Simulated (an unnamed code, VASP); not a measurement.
# CuNi (Cu-Ni stack, (111) layers): VASP beside the unnamed code, part 2 of 2

Aim: how closely do two programs agree when they are given the same cell, functional and k mesh? The cell is taken from a series of runs on this material, whose earlier steps may have relaxed, scaled, displaced or heated it; both programs get it as it stands.

VASP 6.6.1 and the unnamed code.

So far: Set-up; the unnamed code: single point, PBEsol.

**3. VASP: single point, PBEsol**

Level of this step: PBEsol, spin-polarised from a ferromagnetic start; plane waves and PAW (Cu, Ni) (VASP).

The same cell, functional, mesh and smearing now go to VASP, with its own data sets.

Lines of VASP's logs that name or quote its potential files are left out.

INCAR

```
SYSTEM = CuNi
PREC = Accurate
ENCUT = 520
EDIFF = 1E-06
NELM = 200
ISMEAR = 0
SIGMA = 0.1
LREAL = .FALSE.
ALGO = Normal
GGA = PS
NBANDS = 18
ISPIN = 2
MAGMOM = 0.01 0.14
LASPH = .TRUE.
LMAXMIX = 4
LORBIT = 11
LWAVE = .FALSE.
LCHARG = .FALSE.
ISIF = 2
LDIPOL = .TRUE.
IDIPOL = 3
DIPOL = 0.5 0.5 0.5
LVHAR = .TRUE.
GGA_COMPAT = .FALSE.
NELMDL = -8
```

POSCAR

```
CuNi
1.0
    2.4890200000      0.0000000000      0.0000000000
   -1.2445100000      2.1555500000      0.0000000000
    0.0000000000      0.0000000000     13.0322700000
Cu Ni
1 1
Direct
    0.0000000000      0.0000000000      0.4220292200
    0.3333333300      0.6666666700      0.5779707800
```

KPOINTS

```
Automatic mesh
0
Gamma
9 9 1
0 0 0
```

PAW data sets: Cu and Ni (PBE family, release 64).

The run is started by

```bash
$ mpirun -np 1 vasp_std
```

Numbers of over 12 decimals in the logs are rounded to 6 here.

Output:

```text
[banner, memory and clock lines left out]
running    1 mpi-ranks, on    1 nodes
 distrk:  each k-point on    1 cores,    1 groups
 distr:  one band on    1 cores,    1 groups

 POSCAR found type information on POSCAR CuNi
 POSCAR found :  2 types and       2 ions
|                                                                             |
|               ----> ADVICE to this user running VASP <----                  |
|                                                                             |
|     You enforced a specific xc type in the INCAR file but a different       |
|     [... a line on the potential file left out ...]
|     I HOPE YOU KNOW WHAT YOU ARE DOING!                                     |
|                                                                             |

 LDA part: xc-table for (Slater+PW92), standard interpolation
 POSCAR, INCAR and KPOINTS ok, starting setup
 FFT: planning ... GRIDC
 FFT: planning ... GRID_SOFT
 FFT: planning ... GRID
 WAVECAR not read
 entering main loop
       N       E                     dE             d eps       ncg     rms          rms(c)
DAV:   1     0.128763437294E+03    0.12876E+03   -0.90865E+03   864   0.125E+03
DAV:   2    -0.504006388181E+01   -0.13380E+03   -0.12576E+03   866   0.249E+02
DAV:   3    -0.108899622383E+02   -0.58499E+01   -0.57649E+01  1052   0.746E+01
DAV:   4    -0.109831433708E+02   -0.93181E-01   -0.93126E-01   956   0.974E+00
DAV:   5    -0.109869855528E+02   -0.38422E-02   -0.38421E-02  1244   0.183E+00
DAV:   6    -0.109870632444E+02   -0.77692E-04   -0.77691E-04  1036   0.208E-01
DAV:   7    -0.109870655264E+02   -0.22820E-05   -0.22820E-05  1240   0.376E-02
DAV:   8    -0.109870655529E+02   -0.26513E-07   -0.26547E-07   690   0.457E-03    0.121E+01
DAV:   9    -0.103506792595E+02    0.63639E+00   -0.21442E+01  1028   0.134E+02    0.767E+00
DAV:  10    -0.912427434555E+01    0.12264E+01   -0.48143E+00  1096   0.513E+01    0.153E+00
DAV:  11    -0.928692350488E+01   -0.16265E+00   -0.97240E-01  1286   0.320E+01    0.484E+00
DAV:  12    -0.910232764207E+01    0.18460E+00   -0.87082E-01  1172   0.283E+01    0.101E+00
DAV:  13    -0.909327400679E+01    0.90536E-02   -0.50057E-02  1166   0.499E+00    0.336E-01
DAV:  14    -0.909268966392E+01    0.58434E-03   -0.83417E-03  1116   0.150E+00    0.132E-01
[...]
DAV:  19    -0.909179694720E+01   -0.14279E-03   -0.43782E-05  1028   0.969E-02    0.274E-02
DAV:  20    -0.909184398702E+01   -0.47040E-04   -0.81442E-05   886   0.918E-02    0.126E-02
DAV:  21    -0.909189360436E+01   -0.49617E-04   -0.67809E-06   926   0.418E-02    0.604E-03
DAV:  22    -0.909194156326E+01   -0.47959E-04   -0.33993E-06   760   0.165E-02    0.589E-03
DAV:  23    -0.909198644574E+01   -0.44882E-04   -0.29119E-06   736   0.159E-02    0.151E-03
DAV:  24    -0.909199964187E+01   -0.13196E-04   -0.15471E-06   732   0.871E-03    0.147E-03
DAV:  25    -0.909200138192E+01   -0.17401E-05   -0.30126E-07   730   0.125E-02    0.795E-04
DAV:  26    -0.909200220166E+01   -0.81974E-06   -0.60712E-08   710   0.361E-03
   1 F= -.90920022E+01 E0= -.90860724E+01  d E =-.118596E-01  mag=     0.1221
```

From OUTCAR (step 3):

```text
ion  position               nearest neighbor table
   1  0.000  0.000  0.422-   2 2.49   2 2.49   2 2.49
   2  0.333  0.667  0.578-   1 2.49   1 2.49   1 2.49

  LATTYP: Found a hexagonal cell.
 ALAT       =     2.4890200000
 C/A-ratio  =     5.2359040908

 Subroutine GETGRP returns: Found  6 space group operations
 (whereof  6 operations were pure point group operations)

The static configuration has the point symmetry C_3v.

 Found     12 irreducible k-points:

   k-points           NKPTS =     12   k-points in BZ     NKDIM =     12   number of bands    NBANDS=     18

   dimension x,y,z NGX =    20 NGY =   20 NGZ =   98
   dimension x,y,z NGXF=    40 NGYF=   40 NGZF=  196

   ENCUT  =  520.0 eV  38.22 Ry    6.18 a.u.   4.63  4.63 24.23*2*pi/ulx,y,z

   NELECT =      21.0000    total number of electrons

 k-points in reciprocal lattice and weights: Automatic mesh
   0.00000000  0.00000000  0.00000000       0.012
   0.11111111 -0.00000000  0.00000000       0.074
   0.22222222  0.00000000  0.00000000       0.074
   0.33333333 -0.00000000  0.00000000       0.074
   0.44444444  0.00000000  0.00000000       0.074
   0.11111111  0.11111111  0.00000000       0.074
   0.22222222  0.11111111  0.00000000       0.148
   0.33333333  0.11111111  0.00000000       0.148
   0.44444444  0.11111111  0.00000000       0.074
   0.22222222  0.22222222  0.00000000       0.074
   0.33333333  0.22222222  0.00000000       0.148
   0.33333333  0.33333333  0.00000000       0.025

 dipolmoment           0.000000      0.000000      0.008595 electrons x Angstroem

 average (electrostatic) potential at core
       1 -71.3423       2 -91.2862

 E-fermi :  -0.8110

 spin component 1
 k-point     1 :       0.0000    0.0000    0.0000
  band No.  band energies     occupation
    ...
      8      -2.0645      1.00000
      9      -2.0645      1.00000
     10      -2.0531      1.00000
     11      -0.9558      0.97967
     12      -0.9558      0.97966
     13      -0.3372      0.00000
     14       4.0717      0.00000
     15       4.4923      0.00000
     16       7.5529      0.00000
     17       8.4116      0.00000
    ...

 k-point     2 :       0.1111   -0.0000    0.0000
  band No.  band energies     occupation
    ...
      8      -2.2677      1.00000
      9      -1.9519      1.00000
     10      -1.7402      1.00000
     11      -1.3225      1.00000
     12      -0.9801      0.99159
     13       0.6325      0.00000
     14       4.4830      0.00000
     15       4.8463      0.00000
     16       7.9732      0.00000
     17       8.7370      0.00000
    ...

 k-point     3 :       0.2222    0.0000    0.0000
  band No.  band energies     occupation
    ...
      7      -2.5729      1.00000
      8      -2.3849      1.00000
      9      -1.9001      1.00000
     10      -1.5572      1.00000
     11      -1.0424      0.99947
     12      -0.7799      0.32954
     13       2.3015      0.00000
     14       5.6861      0.00000
     15       5.9323      0.00000
     16       9.2151      0.00000
    ...

 k-point     4 :       0.3333   -0.0000    0.0000
  band No.  band energies     occupation
    ...
      7      -2.2546      1.00000
      8      -2.1268      1.00000
      9      -1.5813      1.00000
     10      -1.1230      0.99999
     11      -1.0108      0.99764
     12       0.3531      0.00000
     13       4.4570      0.00000
     14       7.4430      0.00000
     15       7.8219      0.00000
     16       8.8935      0.00000
    ...

 k-point     5 :       0.4444    0.0000    0.0000
  band No.  band energies     occupation
    ...
      5      -2.7573      1.00000
      6      -2.2145      1.00000
      7      -1.9036      1.00000
      8      -1.6431      1.00000
      9      -1.1768      1.00000
     10      -0.6213      0.00365
     11      -0.2435      0.00000
     12       1.8165      0.00000
     13       5.2869      0.00000
     14       6.7454      0.00000
    ...

 k-point     6 :       0.1111    0.1111    0.0000
  band No.  band energies     occupation
    ...
      8      -2.4392      1.00000
      9      -1.8396      1.00000
     10      -1.6304      1.00000
     11      -1.1194      0.99999
     12      -0.9135      0.92639
     13       1.8113      0.00000
     14       5.2918      0.00000
     15       5.5666      0.00000
     16       8.8058      0.00000
     17       9.3986      0.00000
    ...

  Total       -2.0382951     -2.0382865     -0.5566455      0.0000000     -0.0000000      0.0000000
  in kB      -46.7058301    -46.7056329    -12.7550668      0.0000000     -0.0000000      0.0000000
  external PRESSURE =     -35.3888432 kB  Pullay stress =       0.0000000 kB

  energy-cutoff  :      520.00
  volume of cell :       69.92
      direct lattice vectors                 reciprocal lattice vectors
     2.489020000  0.000000000  0.000000000     0.401764550  0.231959361  0.000000000
    -1.244510000  2.155550000  0.000000000     0.000000000  0.463918721  0.000000000
     0.000000000  0.000000000 13.032270000     0.000000000  0.000000000  0.076732603

 POSITION                                       TOTAL-FORCE (eV/Angst)
 -----------------------------------------------------------------------------------
      0.00000      0.00000      5.50000         0.000000      0.000000      0.270532
     -0.00000      1.43703      7.53227        -0.000000      0.000000     -0.270532
 -----------------------------------------------------------------------------------
    total drift:                                0.000001     -0.000003      0.002331

  FREE ENERGIE OF THE ION-ELECTRON SYSTEM (eV)
  ---------------------------------------------------
  free  energy   TOTEN  =        -9.0920022017 eV

  energy  without entropy=       -9.0801425766  energy(sigma->0) =       -9.08607239

 vacuum level on the upper side and lower side of the slab         4.498         4.208

 total charge
# of ion       s       p       d       tot
------------------------------------------
    1        0.463   0.339   9.190   9.992
    2        0.479   0.362   8.344   9.185
--------------------------------------------------
tot          0.941   0.701  17.535  19.177

 magnetization (x)
# of ion       s       p       d       tot
------------------------------------------
    1        0.000  -0.002   0.006   0.004
    2       -0.000  -0.004   0.123   0.119
--------------------------------------------------
tot          0.000  -0.005   0.129   0.123

[... 6 further parts left out ...]
```

The cell holds one magnetic atom, so no antiferromagnetic order fits into it.

**4. Differences**

Known differences besides the potentials themselves: VASP starts from the moments at which the unnamed code ended; the unnamed code cuts the interaction across the vacuum, VASP repeats the sheet with a dipole correction (LDIPOL); the data sets hold 37 valence electrons in the unnamed code (on its default PAW (the set named soft_2) files) and 21 in VASP; the cutoff is 420 eV in the unnamed code and 520 eV in VASP; the unnamed code makes its cores anew for this functional, VASP keeps those of its PBE data sets; site moments are counted in spheres of each program's own size. Total energies have different zeros and are not compared.

Compared:

| quantity | unnamed code | VASP | difference |
| --- | --- | --- | --- |
| total moment (μB) | 0.14 | 0.12 | +0.01 |
| moment on Ni2 (μB) | 0.14 | 0.12 | +0.02 |

Forces (eV/Å; atoms numbered as in POSCAR):

| atom | unnamed code x, y, z | VASP x, y, z |
| --- | --- | --- |
| Cu1 | 0.000, 0.000, 0.279 | 0.000, 0.000, 0.271 |
| Ni2 | 0.000, 0.000, -0.279 | 0.000, 0.000, -0.271 |

The forces differ by 4.6 meV/Å r.m.s., which is 3.0 % of the r.m.s. force of 0.156 eV/Å (both taken over all components). Where the cell holds vacuum, a pressure given here is an average over it and none of the material.

**5. Summary of results**

```
r.m.s. force difference (single point, PBEsol) : 4.6 meV/Å
```

The r.m.s. force difference is 4.6 meV/Å (single point, PBEsol), within the 12 meV/Å picked in this series as the mark of a large difference. The data sets hold unlike numbers of valence electrons (37 in the unnamed code and 21 in VASP), so part of the differences may come from the potentials. Such differences can come from data sets, numerical settings and the points named under the comparisons, not from the functional's error against experiment.

[Lines on the potential files, build, host, timing and source positions are cut from VASP's logs without a mark.]

[Logs are printed without paths, hosts, clocks, repeated set-up lines and the standing remarks that a program may print on its own settings, such as how far it seeks lower states.]

[Hosts, paths, dates, database ids (printed as entryN), source tags and the programs' standing remarks are cut or masked in the printed files.]
